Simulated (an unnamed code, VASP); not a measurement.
# Cross-check of ZrTeSe between VASP and the unnamed code, part 2 of 3

One calculation is typed for both programs; each brings its own data sets. How far apart do they land? The cell is taken from a series of runs on this material, whose earlier steps may have relaxed, scaled, displaced or heated it; both programs get it as it stands.

VASP 6.6.1 and the unnamed code.

So far: Set-up; the unnamed code: zone-centre phonons, PBE, pair 1.

### 3. VASP: zone-centre phonons, PBE, pair 1

Level of this step: PBE; plane waves and PAW (Zr_sv, Se, Te) (VASP).

The same cell, functional, mesh and smearing now go to VASP, with its own data sets.

Lines of VASP's logs that name or quote its potential files are left out.

The input, INCAR:

```
SYSTEM = ZrTeSe
PREC = Accurate
ENCUT = 500
EDIFF = 1E-08
NELM = 120
ISMEAR = 1
SIGMA = 0.2
LREAL = .FALSE.
ALGO = Normal
GGA = PE
NBANDS = 18
LASPH = .TRUE.
LORBIT = 11
LWAVE = .FALSE.
LCHARG = .FALSE.
ISIF = 2
LDIPOL = .TRUE.
IDIPOL = 3
DIPOL = 0.5 0.5 0.332
LVHAR = .TRUE.
IBRION = 8
GGA_COMPAT = .FALSE.
NELMDL = -8
KPAR = 2
```

The input, POSCAR:

```
ZrTeSe
1.0
    3.8889826561      0.0000000000      0.0000000000
   -1.9444913281      3.5026760859      0.0000000000
    0.0000000000      0.0000000000     30.0000000000
Zr Se Te
1 1 1
Direct
    0.0007012234      0.0014024468      0.3368443087
    0.3299167942      0.6598335885      0.3847691442
    0.6693819824      0.3387639648      0.2750532138
```

The input, KPOINTS:

```
Automatic mesh
0
Gamma
12 12 1
0 0 0
```

The projector-augmented-wave data sets are Zr_sv, Se and Te (PBE family, release 64).

Started as:

```
mpirun -np 2 vasp_std
```

Numbers of over 12 decimals in the logs are rounded to 6 here.

The log of the run:

```text
[banner, memory and clock lines left out]
running    2 mpi-ranks, on    1 nodes
 distrk:  each k-point on    1 cores,    2 groups
 distr:  one band on    1 cores,    1 groups

 POSCAR found type information on POSCAR ZrSeTe
 POSCAR found :  3 types and       3 ions
 LDA part: xc-table for (Slater+PW92), standard interpolation
 POSCAR, INCAR and KPOINTS ok, starting setup
 FFT: planning ... GRIDC
 FFT: planning ... GRID_SOFT
 FFT: planning ... GRID
 WAVECAR not read
 entering main loop
       N       E                     dE             d eps       ncg     rms          rms(c)
DAV:   1     0.165669349871E+03    0.16567E+03   -0.91537E+03  1956   0.905E+02
DAV:   2     0.115433161479E-01   -0.16566E+03   -0.16238E+03  2150   0.203E+02
DAV:   3    -0.188743723327E+02   -0.18886E+02   -0.18839E+02  2754   0.652E+01
DAV:   4    -0.199966003672E+02   -0.11222E+01   -0.11199E+01  2422   0.120E+01
DAV:   5    -0.200216358972E+02   -0.25036E-01   -0.25021E-01  2424   0.217E+00
DAV:   6    -0.200221824398E+02   -0.54654E-03   -0.54643E-03  2320   0.299E-01
DAV:   7    -0.200221937774E+02   -0.11338E-04   -0.11337E-04  2448   0.426E-02
DAV:   8    -0.200221941790E+02   -0.40166E-06   -0.40194E-06  2334   0.677E-03    0.117E+01
DAV:   9    -0.185703284150E+02    0.14519E+01   -0.62033E+00  1718   0.124E+01    0.549E+00
DAV:  10    -0.185112475520E+02    0.59081E-01   -0.80301E-01  1984   0.419E+00    0.227E+00
DAV:  11    -0.184979642077E+02    0.13283E-01   -0.14120E-01  2116   0.193E+00    0.797E-01
DAV:  12    -0.184975939300E+02    0.37028E-03   -0.13359E-02  2142   0.742E-01    0.269E-01
DAV:  13    -0.184968784488E+02    0.71548E-03   -0.15955E-03  2360   0.290E-01    0.112E-01
DAV:  14    -0.184965236669E+02    0.35478E-03   -0.57105E-04  2208   0.130E-01    0.588E-02
[...]
DAV:  23    -0.184968330926E+02   -0.60109E-05   -0.11149E-07  1894   0.941E-04    0.279E-04
DAV:  24    -0.184968386679E+02   -0.55752E-05   -0.16494E-07  1766   0.932E-04    0.198E-04
DAV:  25    -0.184968400370E+02   -0.13691E-05   -0.11225E-08  1752   0.301E-04    0.959E-05
DAV:  26    -0.184968418766E+02   -0.18396E-05   -0.46978E-08  1692   0.452E-04    0.134E-04
DAV:  27    -0.184968420120E+02   -0.13532E-06    0.43502E-10  1840   0.987E-05    0.538E-05
DAV:  28    -0.184968422115E+02   -0.19950E-06   -0.43522E-10  1528   0.101E-04    0.173E-05
DAV:  29    -0.184968422404E+02   -0.28961E-07    0.98402E-10  1424   0.372E-05    0.205E-05
DAV:  30    -0.184968422465E+02   -0.61107E-08    0.11053E-09  1108   0.132E-05
   1 F= -.18496842E+02 E0= -.18497616E+02  d E =0.232095E-02
 Linear response reoptimize wavefunctions to high precision
DAV:   1    -0.184968422555E+02   -0.89797E-08    0.10660E-09  1422   0.173E-05
DAV:   2    -0.184968422555E+02   -0.54570E-11    0.10946E-09  1096   0.378E-06
DAV:   3    -0.184968422555E+02    0.29104E-10    0.10894E-09  1038   0.172E-06
 Linear response DOF=           9
 Linear response progress:
  Degree of freedom:   1/  9
       N       E                     dE             d eps       ncg     rms          rms(c)
RMM:   1    -0.716816527609E+00   -0.71682E+00    0.33131E+00  2784   0.155E+01
RMM:   2    -0.666753353463E+00    0.50063E-01   -0.26462E-01  4340   0.312E+00    0.206E-01
RMM:   3    -0.668883020848E+00   -0.21297E-02   -0.39870E-02  4996   0.969E-01    0.854E-02
RMM:   4    -0.671337713180E+00   -0.24547E-02   -0.69871E-03  6525   0.325E-01    0.539E-02
RMM:   5    -0.671834520341E+00   -0.49681E-03   -0.92987E-04  6592   0.115E-01    0.222E-02
RMM:   6    -0.671807942228E+00    0.26578E-04   -0.12628E-04  6852   0.530E-02    0.289E-03
RMM:   7    -0.671783592300E+00    0.24350E-04   -0.38883E-05  7096   0.274E-02    0.178E-03
RMM:   8    -0.671778149757E+00    0.54425E-05   -0.13785E-05  7247   0.164E-02    0.102E-03
RMM:   9    -0.671784474944E+00   -0.63252E-05   -0.92435E-06  7282   0.107E-02    0.489E-04
RMM:  10    -0.671790321458E+00   -0.58465E-05   -0.51281E-06  7149   0.744E-03    0.145E-04
RMM:  11    -0.671791211889E+00   -0.89043E-06   -0.39367E-06  7379   0.554E-03    0.153E-04
RMM:  12    -0.671791133715E+00    0.78174E-07   -0.37019E-06  7312   0.431E-03    0.226E-04
RMM:  13    -0.671790733886E+00    0.39983E-06   -0.24558E-06  7012   0.347E-03    0.197E-04
[...]
RMM:   9    -0.827123811457E-01   -0.10157E-05    0.13750E-06  3998   0.210E-03    0.181E-04
RMM:  10    -0.827126087649E-01   -0.22762E-06   -0.34711E-07  4036   0.110E-03    0.848E-05
RMM:  11    -0.827127385928E-01   -0.12983E-06    0.14109E-06  4085   0.604E-04    0.336E-05
RMM:  12    -0.827126622821E-01    0.76311E-07   -0.34623E-07  4098   0.347E-04    0.246E-05
RMM:  13    -0.827126294593E-01    0.32823E-07    0.29478E-07  4140   0.199E-04    0.874E-06
RMM:  14    -0.827126792650E-01   -0.49806E-07   -0.15032E-07  3982   0.124E-04    0.104E-05
RMM:  15    -0.827126716010E-01    0.76641E-08    0.13338E-07  4077   0.736E-05    0.341E-06
RMM:  16    -0.827126840982E-01   -0.12497E-07   -0.43870E-08  3956   0.472E-05    0.284E-06
RMM:  17    -0.827126895994E-01   -0.55011E-08    0.35077E-08  3953   0.312E-05    0.381E-06
 first order change of Fermi-energy   0.25683E+00
 force on displaced ion       2 direction 2 :   0.000  -3.846   0.266
 Linear response progress:
  Degree of freedom:   6/  9
[...]
RMM:  21    -0.106234279393E+00   -0.48731E-07    0.33324E-08  3927   0.213E-05    0.143E-06
RMM:  22    -0.106234317372E+00   -0.37979E-07    0.13164E-08  3985   0.146E-05    0.135E-06
RMM:  23    -0.106234385511E+00   -0.68139E-07    0.89998E-09  3677   0.121E-05    0.621E-07
RMM:  24    -0.106234421863E+00   -0.36353E-07    0.51105E-09  3772   0.999E-06    0.740E-07
RMM:  25    -0.106234443657E+00   -0.21794E-07    0.32918E-09  3295   0.900E-06    0.358E-07
RMM:  26    -0.106234454988E+00   -0.11331E-07   -0.41655E-09  3069   0.841E-06    0.174E-07
RMM:  27    -0.106234457561E+00   -0.25736E-08    0.21792E-09  2587   0.804E-06    0.119E-07
 first order change of Fermi-energy  -0.15041E+01
 force on displaced ion       2 direction 3 :  -0.000   0.293  -1.097
 Linear response progress:
  Degree of freedom:   7/  9
       N       E                     dE             d eps       ncg     rms          rms(c)
RMM:   1    -0.464376647733E-01   -0.46438E-01   -0.89767E-03  6611   0.814E-01
RMM:   2    -0.432621729204E-01    0.31755E-02   -0.60318E-03  5477   0.289E-01    0.670E-02
RMM:   3    -0.434005523161E-01   -0.13838E-03   -0.58582E-04  5613   0.952E-02    0.446E-02
RMM:   4    -0.434974342564E-01   -0.96882E-04   -0.14767E-04  6006   0.408E-02    0.294E-02
RMM:   5    -0.436582072135E-01   -0.16077E-03   -0.44399E-05  5482   0.309E-02    0.396E-03
RMM:   6    -0.436550361988E-01    0.31710E-05   -0.13438E-05  6201   0.112E-02    0.250E-03
RMM:   7    -0.436568144709E-01   -0.17783E-05   -0.37754E-06  6560   0.532E-03    0.850E-04
RMM:   8    -0.436556644530E-01    0.11500E-05   -0.17758E-06  6744   0.233E-03    0.467E-04
RMM:   9    -0.436561504917E-01   -0.48604E-06   -0.14165E-06  6694   0.131E-03    0.225E-04
RMM:  10    -0.436565647176E-01   -0.41423E-06    0.17102E-07  6865   0.713E-04    0.139E-04
RMM:  11    -0.436567398503E-01   -0.17513E-06   -0.26990E-07  6885   0.401E-04    0.359E-05
RMM:  12    -0.436567472925E-01   -0.74422E-08    0.18394E-07  7100   0.225E-04    0.176E-05
RMM:  13    -0.436567692282E-01   -0.21936E-07   -0.16447E-07  7058   0.132E-04    0.983E-06
RMM:  14    -0.436567906910E-01   -0.21463E-07    0.63955E-08  7056   0.804E-05    0.351E-06
RMM:  15    -0.436567900756E-01    0.61542E-09   -0.37214E-08  7091   0.488E-05    0.430E-06
 first order change of Fermi-energy  -0.10633E-02
 force on displaced ion       3 direction 1 :  -2.373  -0.003   0.001
 Linear response progress:
  Degree of freedom:   8/  9
       N       E                     dE             d eps       ncg     rms          rms(c)
RMM:   1    -0.474139778682E-01   -0.47414E-01   -0.80025E-03  3853   0.813E-01
RMM:   2    -0.440971303926E-01    0.33168E-02   -0.60213E-03  3113   0.291E-01    0.685E-02
RMM:   3    -0.442431618712E-01   -0.14603E-03   -0.57007E-04  3252   0.975E-02    0.459E-02
[... 8 lines left out ...]
RMM:  12    -0.445133462781E-01   -0.77534E-07   -0.10576E-07  4075   0.277E-04    0.157E-05
RMM:  13    -0.445133269462E-01    0.19332E-07   -0.14564E-07  4127   0.166E-04    0.143E-05
RMM:  14    -0.445133520354E-01   -0.25089E-07   -0.16821E-07  4070   0.985E-05    0.482E-06
RMM:  15    -0.445133703643E-01   -0.18329E-07   -0.39942E-08  4073   0.618E-05    0.410E-06
RMM:  16    -0.445133671193E-01    0.32451E-08   -0.38188E-08  4050   0.379E-05    0.320E-06
 first order change of Fermi-energy  -0.24150E-01
 force on displaced ion       3 direction 2 :   0.000  -2.327   0.277
 Linear response progress:
  Degree of freedom:   9/  9
       N       E                     dE             d eps       ncg     rms          rms(c)
RMM:   1    -0.863124688118E-01   -0.86312E-01   -0.39762E-02  4091   0.113E+00
RMM:   2    -0.725801306752E-01    0.13732E-01   -0.75505E-03  3281   0.401E-01    0.235E-01
RMM:   3    -0.703877477959E-01    0.21924E-02   -0.70724E-03  2880   0.260E-01    0.102E-01
RMM:   4    -0.699618602265E-01    0.42589E-03   -0.52058E-04  2795   0.114E-01    0.717E-02
RMM:   5    -0.700224764431E-01   -0.60616E-04   -0.16055E-04  3599   0.479E-02    0.543E-02
RMM:   6    -0.701142348493E-01   -0.91758E-04   -0.51746E-05  3480   0.304E-02    0.235E-02
RMM:   7    -0.702193065566E-01   -0.10507E-03   -0.26315E-05  3483   0.211E-02    0.424E-03
RMM:   8    -0.702695633099E-01   -0.50257E-04   -0.10199E-05  3890   0.990E-03    0.270E-03
RMM:   9    -0.703128531983E-01   -0.43290E-04   -0.51284E-06  3742   0.558E-03    0.235E-03
RMM:  10    -0.703332515662E-01   -0.20398E-04   -0.39388E-06  3723   0.351E-03    0.644E-04
RMM:  11    -0.703576072768E-01   -0.24356E-04   -0.27146E-06  3493   0.298E-03    0.135E-03
RMM:  12    -0.703598189538E-01   -0.22117E-05   -0.39792E-06  3916   0.137E-03    0.359E-04
RMM:  13    -0.703640239014E-01   -0.42049E-05   -0.18649E-06  3666   0.120E-03    0.371E-04
RMM:  14    -0.703644062341E-01   -0.38233E-06   -0.29643E-06  3770   0.826E-04    0.172E-04
[...]
RMM:  20    -0.703608509964E-01    0.39646E-07   -0.78273E-08  3946   0.382E-05    0.366E-06
RMM:  21    -0.703608622152E-01   -0.11219E-07   -0.42601E-08  3907   0.226E-05    0.334E-06
RMM:  22    -0.703609107015E-01   -0.48486E-07   -0.31150E-08  3922   0.141E-05    0.146E-06
RMM:  23    -0.703609753358E-01   -0.64634E-07   -0.11579E-08  3926   0.936E-06    0.925E-07
RMM:  24    -0.703610306976E-01   -0.55362E-07   -0.16479E-08  3753   0.692E-06    0.153E-06
RMM:  25    -0.703610760779E-01   -0.45380E-07   -0.16737E-09  3417   0.579E-06    0.306E-07
RMM:  26    -0.703610865919E-01   -0.10514E-07   -0.78460E-09  3215   0.466E-06    0.245E-07
RMM:  27    -0.703610884988E-01   -0.19070E-08   -0.17188E-09  2734   0.416E-06    0.107E-07
 first order change of Fermi-energy  -0.59315E+00
 force on displaced ion       3 direction 3 :  -0.000   0.280  -1.768
 Linear response finished
```

From OUTCAR (step 3):

```text
ion  position               nearest neighbor table
   1  0.001  0.001  0.337-   2 2.70   2 2.70   2 2.72   3 2.93   3 2.93   3 2.97
   2  0.330  0.660  0.385-   1 2.70   1 2.70   1 2.72
   3  0.669  0.339  0.275-   1 2.93   1 2.93   1 2.97

  LATTYP: Found a base centered orthorhombic cell.
 ALAT       =     3.8889826561
 B/A-ratio  =     1.8013328398
 C/A-ratio  =     7.7140997152

 Subroutine GETGRP returns: Found  2 space group operations
 (whereof  2 operations were pure point group operations)

The static configuration has the point symmetry C_1h.

 Found     43 irreducible k-points:

   k-points           NKPTS =     43   k-points in BZ     NKDIM =     43   number of bands    NBANDS=     18

   dimension x,y,z NGX =    28 NGY =   30 NGZ =  224
   dimension x,y,z NGXF=    56 NGYF=   60 NGZF=  448

   ENCUT  =  500.0 eV  36.75 Ry    6.06 a.u.   7.09  7.30 54.70*2*pi/ulx,y,z

   NELECT =      24.0000    total number of electrons

 k-points in reciprocal lattice and weights: Automatic mesh
   0.00000000  0.00000000  0.00000000       0.007
   0.08333333 -0.00000000  0.00000000       0.028
   0.16666667 -0.00000000  0.00000000       0.028
   0.25000000 -0.00000000  0.00000000       0.028
   0.33333333 -0.00000000  0.00000000       0.028
   0.41666667 -0.00000000  0.00000000       0.028
   0.50000000 -0.00000000  0.00000000       0.014
   0.00000000  0.08333333  0.00000000       0.014
   0.08333333  0.08333333  0.00000000       0.028
[...]
0.16666667  0.41666667  0.00000000       0.014
   0.00000000  0.50000000  0.00000000       0.007

 dipolmoment           0.000000      0.000000     -0.003549 electrons x Angstroem

 average (electrostatic) potential at core
       1 -87.7007       2 -60.9460       3 -96.6162

  Total       -0.2857898     -1.5631879      0.0329320      0.0000000     -0.0016017      0.0000000
  in kB       -1.1204695     -6.1286459      0.1291133      0.0000000     -0.0062797      0.0000000
  external PRESSURE =      -2.3733340 kB  Pullay stress =       0.0000000 kB

  energy-cutoff  :      500.00
  volume of cell :      408.66
      direct lattice vectors                 reciprocal lattice vectors
     3.888982656  0.000000000  0.000000000     0.257136657  0.142747998  0.000000000
    -1.944491328  3.502676086  0.000000000     0.000000000  0.285495997  0.000000000
     0.000000000  0.000000000 30.000000000     0.000000000  0.000000000  0.033333333

 POSITION                                       TOTAL-FORCE (eV/Angst)
 -----------------------------------------------------------------------------------
     -0.00000      0.00491     10.10533        -0.000000      0.000944     -0.001824
     -0.00000      2.31118     11.54307         0.000000     -0.001159      0.014216
      1.94449      1.18658      8.25160        -0.000000      0.000215     -0.012392
 -----------------------------------------------------------------------------------
    total drift:                               -0.000001      0.000009      0.000008

 Eigenvectors and eigenvalues of the dynamical matrix
 ----------------------------------------------------

   1 f  =    9.790441 THz    61.515152 2PiTHz  326.573945 cm-1    40.489991 meV
             X         Y         Z           dx          dy          dz
     -0.000000  0.004912 10.105329    -0.000000    0.020330   -0.981408
     -0.000000  2.311183 11.543074     0.000000   -0.012718    0.144780
      1.944491  1.186580  8.251596     0.000000   -0.007124    0.123494

   2 f  =    4.495340 THz    28.245053 2PiTHz  149.948397 cm-1    18.591223 meV
             X         Y         Z           dx          dy          dz
     -0.000000  0.004912 10.105329    -0.000000    0.066655    0.016762
     -0.000000  2.311183 11.543074     0.000000   -0.137496    0.693489
      1.944491  1.186580  8.251596    -0.000000    0.052277   -0.701934

   3 f  =    4.134642 THz    25.978719 2PiTHz  137.916798 cm-1    17.099496 meV
             X         Y         Z           dx          dy          dz
     -0.000000  0.004912 10.105329    -0.517208    0.000000    0.000000
     -0.000000  2.311183 11.543074     0.827533   -0.000000   -0.000000
      1.944491  1.186580  8.251596    -0.218369    0.000000    0.000000

   4 f  =    4.088677 THz    25.689916 2PiTHz  136.383589 cm-1    16.909402 meV
             X         Y         Z           dx          dy          dz
     -0.000000  0.004912 10.105329     0.000000    0.508141    0.021001
     -0.000000  2.311183 11.543074    -0.000000   -0.818127   -0.098885
      1.944491  1.186580  8.251596     0.000000    0.214564    0.127295

   5 f  =    2.678514 THz    16.829601 2PiTHz   89.345614 cm-1    11.077439 meV
             X         Y         Z           dx          dy          dz
     -0.000000  0.004912 10.105329    -0.656917    0.000000    0.000000
     -0.000000  2.311183 11.543074    -0.220301    0.000000    0.000000
      1.944491  1.186580  8.251596     0.721060   -0.000000   -0.000000

   6 f  =    2.637062 THz    16.569148 2PiTHz   87.962915 cm-1    10.906007 meV
             X         Y         Z           dx          dy          dz
     -0.000000  0.004912 10.105329     0.000000    0.656041    0.020795
     -0.000000  2.311183 11.543074     0.000000    0.214433    0.032722
      1.944491  1.186580  8.251596    -0.000000   -0.722582   -0.000696

   7 f/i=    0.002598 THz     0.016323 2PiTHz    0.086654 cm-1     0.010744 meV
             X         Y         Z           dx          dy          dz
     -0.000000  0.004912 10.105329     0.000000   -0.552901   -0.000034
     -0.000000  2.311183 11.543074     0.000000   -0.515209    0.000125
      1.944491  1.186580  8.251596     0.000000   -0.654874   -0.000233

   8 f/i=    0.018547 THz     0.116535 2PiTHz    0.618666 cm-1     0.076705 meV
             X         Y         Z           dx          dy          dz
     -0.000000  0.004912 10.105329     0.548594    0.000000   -0.000000
     -0.000000  2.311183 11.543074     0.516388    0.000000    0.000000
      1.944491  1.186580  8.251596     0.657562    0.000000   -0.000000

   9 f/i=    4.177500 THz    26.248009 2PiTHz  139.346412 cm-1    17.276745 meV
             X         Y         Z           dx          dy          dz
     -0.000000  0.004912 10.105329    -0.000000    0.029108   -0.188900
     -0.000000  2.311183 11.543074     0.000000   -0.013381   -0.698042
      1.944491  1.186580  8.251596     0.000000   -0.013926   -0.689807

 ELASTIC MODULI CONTR FROM IONIC RELAXATION (kBar)
 Direction    XX          YY          ZZ          XY          YZ          ZX
 --------------------------------------------------------------------------------
 XX         -77.8577    -49.1098   -106.6647      0.0000     40.7385     -0.0000
 YY         -49.1098    -67.6291   -102.0991      0.0000    -27.6171      0.0000
 ZZ        -106.6647   -102.0991   -181.0965      0.0000      5.2398     -0.0000
 XY           0.0000      0.0000      0.0000    -19.5416      0.0000     40.4968
 YZ          40.7385    -27.6171      5.2398      0.0000   -108.1013      0.0000
 ZX          -0.0000      0.0000     -0.0000     40.4968      0.0000    -88.1323
 --------------------------------------------------------------------------------

 vacuum level on the upper side and lower side of the slab         2.175         2.222
```

Energies printed during the response cycles are not total energies of the cell.

### 4. Side by side

Known differences besides the potentials themselves: the unnamed code cuts the interaction across the vacuum, VASP repeats the sheet with a dipole correction (LDIPOL); the data sets hold 44 valence electrons in the unnamed code (on its PAW soft_1 files) and 24 in VASP; the cutoff is 420 eV in the unnamed code and 500 eV in VASP. Total energies have different zeros and are not compared.

The two programs side by side:

```csv
quantity,unnamed code,VASP,difference
frequency 1 of the sorted lists (cm⁻¹),0.0,-139.3,+139.3
```

That frequency is where the two lists differ most. Here are all the zone-centre modes by rising frequency (cm⁻¹; imaginary ones negative). Three are rigid translations and should lie at zero:

| program | modes |
| --- | --- |
| unnamed code | 0.0, 0.0, 0.0, 87.4, 88.7, 135.6, 137.0, 150.6, 226.2 |
| VASP | -139.3, -0.6, -0.1, 88.0, 89.3, 136.4, 137.9, 149.9, 326.6 |

Not compared: the zone-centre modes one by one (VASP has an acoustic mode far from zero). Where the cell holds vacuum, a pressure given here is an average over it and none of the material.

### Going back: the dipole correction in a response run

The input of VASP's phonon run in step 3 combines linear response (IBRION = 8) with the dipole correction (LDIPOL). VASP doesn't warn of that, but in this version the combination can spoil the modes that move atoms along the normal. The modes show it: a free slab can be moved in any direction at no cost, so three of them must be zero, yet only two lie within 10 cm⁻¹ of zero.

The rerun leaves the dipole correction out. Changes to INCAR:

```diff
-LDIPOL = .TRUE.
-IDIPOL = 3
-DIPOL = 0.5 0.5 0.332
-LVHAR = .TRUE.
-KPAR = 2
+KPAR = 16
```

KPAR shares the k points among the ranks. The runs side by side:

| run | LDIPOL |
| --- | --- |
| first run | on |
| rerun | off |
| finite displacements | on |

The modes in cm⁻¹, with imaginary ones negative and each column sorted, so that a row need not be the same vibration throughout:

| no. | first run | rerun | finite displacements | unnamed code, unchanged |
| --- | --- | --- | --- | --- |
| 1 | -139.3 | -0.1 | -0.1 | 0.0 |
| 2 | -0.6 | -0.1 | 0.0 | 0.0 |
| 3 | -0.1 | 0.0 | 0.0 | 0.0 |
| 4 | 88.0 | 87.5 | 87.5 | 87.4 |
| 5 | 89.3 | 88.9 | 88.8 | 88.7 |
| 6 | 136.4 | 136.1 | 136.1 | 135.6 |
| 7 | 137.9 | 137.6 | 137.5 | 137.0 |
| 8 | 149.9 | 150.8 | 150.8 | 150.6 |
| 9 | 326.6 | 226.1 | 226.4 | 226.2 |

Finite displacements (IBRION = 6) are an independent check, and do work with the dipole correction. Row by row, the rerun and that check differ by at most 0.3 cm⁻¹. The first run was on 2 MPI ranks of Intel Xeon Platinum 8488C (Sapphire Rapids), shared host. The new runs used another build of VASP 6.6.1, on 16 MPI ranks of AMD EPYC (Zen 4) in a virtual machine, shared host.

Row by row, the first run and the rerun differ most at no. 1 (-139.3 against -0.1 cm⁻¹) and no. 9 (326.6 against 226.1 cm⁻¹). Row by row, the rerun and the unnamed code differ by at most 0.6 cm⁻¹. The new values replace the first ones. The other numbers above are still those of the first settings.

[end of part 2 of 3]

[Lines on the potential files, build, host, timing and source positions are cut from VASP's logs without a mark.]

[Logs are printed without paths, hosts, clocks, repeated set-up lines and the standing remarks that a program may print on its own settings, such as how far it seeks lower states.]

[Hosts, paths, dates, database ids (printed as entryN), source tags and the programs' standing remarks are cut or masked in the printed files.]

[VASP runs that did not converge can be left out without a line of their own.]
